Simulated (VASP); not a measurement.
Runs of VASP 6.6.1 on Be2Al5. Symmetry: P4/mmm, No. 123, tetragonal system. Conventional cell: a = 6.411 Å, b = 6.411 Å, c = 2.688 Å, α = 90.00°, β = 90.00°, γ = 90.00°. Be (site symmetry mmm) is surrounded by 8 Al at 2.66 Å and 2 Be at 2.69 Å. Al (site symmetry m2m) is surrounded by 5 Al at 2.64 to 2.69 Å and 4 Be at 2.66 Å. Around Al (site symmetry 4/mmm) lie 6 Al at 2.64 to 2.69 Å. The cell was built by a generator and needn't be a form met in nature.

| task | level | cell | k mesh | cutoff (eV) | pressure (GPa) | relaxed volume (Å³/atom) | largest force (eV/Å) |
| --- | --- | --- | --- | --- | --- | --- | --- |
| relaxation of cell and atoms | BLYP | relaxed | 3 × 3 × 7 | 600 | 0.0 | 16.75 | - |
| relaxation of cell and atoms | PW91 | relaxed | 3 × 3 × 7 | 600 | 0.0 | (a) | 0.01 |
| relaxation of cell and atoms | PBE | relaxed | 3 × 3 × 7 | 600 | 0.0 | 15.81 | 0.01 |
| relaxation of cell and atoms | vdW-DF-cx | relaxed | 3 × 3 × 7 | 600 | 0.0 | 15.83 | 0.02 |

Alike in all rows: potentials or basis VASP PAW PBE potentials, release 64 (Be, Al); no spin polarisation; smearing fermi-dirac 0.05 eV.

Problem. Fill in the values left out.

Solution. (a) 15.89.

Caveats: the PAW data sets were made with another functional, which shifts forces and pressure a little (some runs).

Not every run made on this cell is shown here.

Wall-clock times with 7 atoms in the input: PW91 cell relaxation, 57 s; PBE cell relaxation, 58 s; BLYP cell relaxation, 88 s; vdW-DF-cx cell relaxation, 5.1 min. They ran on one MPI rank of Intel Xeon 6975P-C (Granite Rapids). Launch command: `mpirun -np 1 vasp_std > vasp.out`. Each time covers all that its run computed. The hosts were shared with other jobs.

Follow-up:

There is a warning in the output of the VASP runs behind these results:

```
Your highest band is occupied at some k-points! Unless you are
performing a calculation for an insulator or semiconductor, without
unoccupied bands, you have included TOO FEW BANDS!! Please increase
the parameter NBANDS in file INCAR to ensure that the highest band
is unoccupied at all k-points. It is always recommended to include
a few unoccupied bands to accelerate the convergence of
molecular-dynamics runs (even for insulators or semiconductors),
since the presence of unoccupied bands improves wavefunction
prediction and helps to suppress 'band-crossings'.
```

With so few bands the highest one wasn't always empty. A run without an empty band can't tell whether further states should be occupied, and if they should, its results are off.

The runs in the next table were repeated with the change shown and all else as before. The warning no longer appears.

| run | change | quantity | first run | second run |
| --- | --- | --- | --- | --- |
| Be2Al5, vdW-DF-cx, 3×3×7 mesh | NBANDS default → 19 | relaxed volume per atom (Å³) | 15.83 | 15.83 |
| Be2Al5, BLYP, 3×3×7 mesh | NBANDS default → 19 | relaxed volume per atom (Å³) | 16.75 | 16.75 |
| Be2Al5, PBE, 3×3×7 mesh | NBANDS default → 19 | relaxed volume per atom (Å³) | 15.81 | 15.81 |
| Be2Al5, PW91, 3×3×7 mesh | NBANDS default → 19 | relaxed volume per atom (Å³) | 15.89 | 15.89 |

The values in the table hardly move, which could only be known by checking.

All runs used VASP 6.6.1, the later ones in a build with local bug fixes. The second runs took 111 s to 22 min each on one core of an Intel Xeon, on a shared host.
